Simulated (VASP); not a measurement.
Write the native input for VASP 6.6.1 that does the following.

* Task: work function
* Functional: PBEsol
* Potentials or basis: VASP PAW PBE potentials, release 64 (Re)
* Cutoff: 520 eV
* k mesh: 12 × 8 × 1
* Occupations: methfessel-paxton, width 0.1 eV
* Spin: no spin polarisation
* Vacuum (Å): 5
* Dipole correction: yes
* Further INCAR settings: ALGO = Normal; EDIFF = 1e-06

The structure of Re lies in POSCAR:

```
Re
1.0
    2.7600000000      0.0000000000      0.0000000000
    0.0000000000      4.4574000000      0.0000000000
    0.0000000000      0.0000000000     17.7478939448
Re
12
Direct
    0.0000000000      0.0000000000      0.1408617838
    0.5000000000      0.0000000000      0.2755386150
    0.5000000000      0.5000000000      0.1857540609
    0.0000000000      0.0000000000      0.4102154460
    0.0000000000      0.5000000000      0.3204308919
    0.5000000000      0.0000000000      0.5448922769
    0.5000000000      0.5000000000      0.4551077231
    0.0000000000      0.0000000000      0.6795691081
    0.0000000000      0.5000000000      0.5897845540
    0.5000000000      0.0000000000      0.8142459391
    0.5000000000      0.5000000000      0.7244613850
    0.0000000000      0.5000000000      0.8591382162
```

The cell was built by a generator and needn't be a form met in nature.

One way to write it, as run:

INCAR

```
SYSTEM = Re
PREC = Accurate
ENCUT = 520
EDIFF = 1E-6
ISMEAR = 1
SIGMA = 0.1
LREAL = .FALSE.
LASPH = .TRUE.
NELM = 100
ALGO = Normal
ISIF = 2
LWAVE = .FALSE.
LCHARG = .FALSE.
LDIPOL = .TRUE.
IDIPOL = 3
DIPOL = 0.5 0.5 0.500
GGA = PS
LVHAR = .TRUE.
LVACPOTAV = .TRUE.
```

KPOINTS

```
regular mesh
0
G
  12 8 1
  0 0 0
```

Potentials or basis: VASP PAW PBE potentials, release 64 (Re).

Run with:

```bash
$ cat potpaw_PBE.64/Re/POTCAR > POTCAR
$ mpirun -np 1 vasp_std > vasp.out
```

It gave:

The largest force is 1.502 eV/Å. The band gap on the k mesh is none (metal or under the smearing width).

Caveat: the PAW data sets were made with another functional, which shifts forces and pressure a little.

Run time: 16 min on 1 thread of Intel(R) Xeon(R) 6975P-C (Granite Rapids), with other jobs on the host, peak memory 0.48 GiB.

Follow-up:

The output of the VASP run above holds a warning:

```
The minimum charge density times volume of the cell along the axis
of the dipole correction is larger 1E-1, which could mean that your
workfunction is not accurate as there is no field free region in
your cell. Please consider either increasing the size of your cell
along the dipole correction (vacuum dimension) or perhaps
increasing the precision of your calculation.
```

The vacuum is too thin. The density hasn't died away where the dipole correction puts its step in the potential, so the correction isn't reliable.

The run was repeated with 8 Å more vacuum around the slab, and nothing else changed.

The warning no longer appears.

|  | first run | second run |
| --- | --- | --- |
| energy per atom, σ → 0 (eV) | -12.9294 | -12.9226 |
| largest force on an atom (eV/Å) | 1.502 | 1.660 |

With the change the largest force rises by 0.158 eV/Å and the energy per atom rises by 0.0068 eV. As far as this setting goes, the second run's values are the better ones. The other settings are as before, and weren't tested. A separate warning, that VASP found no points to average the vacuum level over, does appear in the second run's output, so the level should be checked against the potential.

Both runs used VASP 6.6.1, the later one in a build with local bug fixes that don't change this comparison. The second took 88 min on one core of an Intel Xeon Platinum 8375C, on a shared host.
